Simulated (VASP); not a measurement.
# ZrSeS (P3m1) in VASP: notebook, part 2 of 2

VASP 6.6.1. The steps go on from the part before.

**8. EvGW0 quasiparticle levels, PBEsol**

This run uses another cell than the first one, of 25.31 Å³/atom, 0.996 times its volume.

POSCAR

```
ZrSeS
1.0
    3.7500238339      0.0000000000      0.0000000000
   -1.8750119169      3.2476159049      0.0000000000
    0.0000000000      0.0000000000      6.2348208942
Zr Se S
1 1 1
Direct
    0.0000000000      0.0000000000      0.0125095500
    0.6666666667      0.3333333333      0.7533784300
    0.3333333333      0.6666666667      0.2341120300
```

INCAR.step1

```
SYSTEM = ZrSeS
  PREC = Accurate
  ENCUT = 500
  EDIFF = 1E-8
  ISMEAR = 0
  SIGMA = 0.01
  LREAL = .FALSE.
  LASPH = .TRUE.
  NELM = 100
  ALGO = Normal
  LWAVE = .TRUE.
  LCHARG = .FALSE.
  GGA = PS
  KPAR = 4
```

INCAR.step2

```
SYSTEM = ZrSeS
  PREC = Accurate
  ENCUT = 500
  EDIFF = 1E-8
  ISMEAR = 0
  SIGMA = 0.01
  LREAL = .FALSE.
  LASPH = .TRUE.
  NELM = 1
  ALGO = Exact
  LWAVE = .TRUE.
  LCHARG = .FALSE.
  GGA = PS
  NBANDS = 328
  LOPTICS = .TRUE.
  ISTART = 1
  KPAR = 4
```

INCAR.step3

```
SYSTEM = ZrSeS
  PREC = Accurate
  ENCUT = 500
  EDIFF = 1E-8
  ISMEAR = 0
  SIGMA = 0.01
  LREAL = .FALSE.
  LASPH = .TRUE.
  ALGO = EVGW0
  LWAVE = .FALSE.
  LCHARG = .FALSE.
  GGA = PS
  NELMGW = 4
  NBANDS = 328
  ENCUTGW = 150
  NOMEGA = 50
  PRECFOCK = Fast
  ISTART = 1
  NBANDSGW = 20
  KPAR = 4
```

KPOINTS

```
regular mesh
0
G
  4 4 2
  0 0 0
```

Potentials or basis: VASP PAW PBE potentials, release 64 (Zr_sv_GW, Se_GW, S_GW).

On the command line:

```sh
$ cat potpaw_PBE.64/Zr_sv_GW/POTCAR potpaw_PBE.64/Se_GW/POTCAR potpaw_PBE.64/S_GW/POTCAR > POTCAR
$ cp INCAR.step1 INCAR
$ mpirun -np 4 vasp_std > vasp.out
$ cp INCAR.step2 INCAR
$ mpirun -np 4 vasp_std > vasp.out
$ cp INCAR.step3 INCAR
$ mpirun -np 4 vasp_std > vasp.out
```

OUTCAR:

```text
SYSTEM = ZrSeS
   PREC = Accurate
   ENCUT = 500
   EDIFF = 1E-8
   ISMEAR = 0
   LREAL = .FALSE.
   LASPH = .TRUE.
   GGA = PS
   NELMGW = 4
   ENCUTGW = 150
   PRECFOCK = Fast
   ISTART = 1

 ion  position               nearest neighbor table
   1  0.000  0.000  0.013-   2 2.70   2 2.70   2 2.70
   2  0.667  0.333  0.753-   1 2.70   1 2.70   1 2.70
   3  0.333  0.667  0.234-

  LATTYP: Found a hexagonal cell.
 ALAT       =     3.7500238339
 C/A-ratio  =     1.6626083381

  Lattice vectors:

 A1 = (   3.7500238339,   0.0000000000,   0.0000000000)
[... 150 lines left out ...]
   IVDW    =     0    specifies the selected vdW correction
   LEPSILON=     F    determine dielectric tensor
   LRPA    =     F    only Hartree local field effects (RPA)
   LRPAFORCE           =     F    calculate RPA forces
   ENCUTGW             = 150.0    cutoff for response function in eV
   ENCUTGWSOFT         = 120.0    soft cutoff for Coulomb kernel in GW response function in eV
   ENCUTLF             =  -1.0    cutoff for local field effects
   NELMGW              =     4    number of iterations in solving QP/BSE equation
   NELMHF              =     1    number of iterations in the inner HF iteration
   NKREDLFX            =     1    NKREDLFY  =   1   NKREDLFZ  =   1
 non-spin polarized calculation
 Gauss-broadening in eV      SIGMA  =   0.01
  energy-cutoff  :      500.00
  volume of cell :       75.93
 maximum number of plane-waves:      1943
 NGX is ok and might be reduce to    28
  NGX = 16; NGY = 16; NGZ = 28
   NGX = 13   NGY = 13   NGZ = 23
 maximum number of plane-waves:       324

 QP shifts <psi_nk| G(iteration)W_0 |psi_nk>: iteration 1
 for sc-GW calculations column KS-energies equals QP-energies in previous step
 and V_xc(KS)=  KS-energies - (<T + V_ion + V_H > + <T+V_H+V_ion>^1  + <V_x>^1)

 k-point   1 :       0.0000    0.0000    0.0000
  band No.  KS-energies  QP-energies   sigma(KS)   V_xc(KS)     V^pw_x(r,r')   Z            occupation Imag(sigma)

      1     -45.3440     -45.9174     -21.5842     -20.6101     -34.2297       0.5887       2.0000       1.6686
      2     -23.4252     -24.2337     -20.5584     -19.3301     -27.5039       0.6581       2.0000       0.9549
      3     -23.2880     -24.1082     -20.7220     -19.4881     -27.5549       0.6648       2.0000       0.8306
      4     -23.2880     -24.1082     -20.7220     -19.4881     -27.5549       0.6648       2.0000       0.8306
      5      -8.9864      -9.5393     -13.7112     -12.8819     -20.5547       0.6667       2.0000       1.6128
      6      -7.7222      -8.3092     -14.4471     -13.5680     -20.6722       0.6677       2.0000       1.3074
[... 749 lines left out ...]
      6      -8.5434      -8.5572     -14.0979       5.5341     -20.1443       0.6730       2.0000       1.2998
[... 12 lines left out ...]
     19      12.0211      12.0217     -10.1684      22.1902      -5.0738       0.7735       0.0000      -0.4691
     20      12.7184      12.7187      -9.6708      22.3897      -4.5906       0.7771       0.0000      -0.4630
```

OUTCAR.step1:

```text
SYSTEM = ZrSeS
   PREC = Accurate
   ENCUT = 500
   EDIFF = 1E-8
   ISMEAR = 0
   LREAL = .FALSE.
[... 360 lines left out ...]
      0.00000      0.00000      0.07799        -0.000000     -0.000000      0.050600
      1.87501      1.08254      4.69718         0.000000      0.000000      0.133899
     -0.00000      2.16508      1.45965         0.000000      0.000000     -0.184498
 -----------------------------------------------------------------------------------
    total drift:                               -0.000000      0.000000     -0.000359

  FREE ENERGIE OF THE ION-ELECTRON SYSTEM (eV)
  ---------------------------------------------------
  free  energy   TOTEN  =       -23.3445391119 eV

  energy  without entropy=      -23.3445391119  energy(sigma->0) =      -23.34453911
```

OUTCAR.step2:

```text
SYSTEM = ZrSeS
   PREC = Accurate
   ENCUT = 500
   EDIFF = 1E-8
   ISMEAR = 0
[... 760 lines left out ...]
     0.00000    29.65140    29.65140     9.30287     0.00000     0.00000    -0.00000
     2.28072   -18.86963   -18.86963     4.93981    -0.00000     0.00000     0.00000
     4.56145     9.16061     9.16061     7.16869     0.00000     0.00000     0.00000
     6.84217    -2.75605    -2.75605     2.25831    -0.00000     0.00000    -0.00000
     9.12289    -0.20002    -0.20002    -0.82447    -0.00000     0.00000     0.00000
    11.40361     0.01397     0.01397     0.72410    -0.00000    -0.00000     0.00000
[... 92 lines left out ...]
   223.51084     0.99079     0.99079     0.99135    -0.00000    -0.00000    -0.00000
   225.79156     0.99098     0.99098     0.99153    -0.00000    -0.00000    -0.00000
```

What came out:

- Band gap on the k mesh, mean-field level: 0.57 eV, indirect (least direct gap 1.16 eV)
- Quasiparticle gap: 1.81 eV
- Least direct quasiparticle gap: 2.59 eV

Quasiparticle gap after each update of the energies (eV): 1.61, 1.78, 1.81, 1.81

Caveat: the k mesh is coarse (spacing up to 0.50 Å⁻¹), so the values aren't converged; screening cutoff and mesh are small and nothing is extrapolated, so the quasiparticle values aren't converged; the PAW data sets were made with another functional, which shifts forces and pressure a little; this functional lacks dispersion, which binds the layers, so the pressure and a relaxed spacing across them are unreliable.

Refining the calculation:

The output of the VASP run above holds a warning:

```
Automatic setting of frequency mesh for GW failed. Frequency mesh
properly not suitable for determining QP energies. Consider
increasing number of kpoints.
```

The frequency grid, with NOMEGA = 50 and OMEGAMAX left to VASP, is too coarse for a Kohn–Sham gap of 0.57 eV. By default VASP stretches the grid to reach the deepest valence level, and Zr_sv_GW holds deep semicore states, so few points are left for the transitions near the gap. The warning speaks of k-points, but it appears when OMEGAMAX/NOMEGA is more than about half the Kohn–Sham gap, and a denser frequency grid ends it on the same k mesh.

So the calculation was run again with these lines in the INCAR, and nothing else changed:

```
NOMEGA = 128
OMEGAMAX = 30
```

The warning no longer appears. A third run, with NOMEGA = 224, tests whether that is enough.

|  | first run | second run | third run |
| --- | --- | --- | --- |
| quasiparticle gap (eV) | 1.81 | 1.61 | 1.57 |
| least direct quasiparticle gap (eV) | 2.59 | 2.37 | 2.33 |

The coarse grid made the gap 0.20 eV wider than the second run's. Refining further moves it by only 0.04 eV, so about 1.57 eV is the value to keep from these settings. The k mesh, the bands and the response cutoff are unchanged, so this says nothing about their convergence.

All runs used VASP 6.6.1, the later ones in a build with local bug fixes that don't change this comparison.
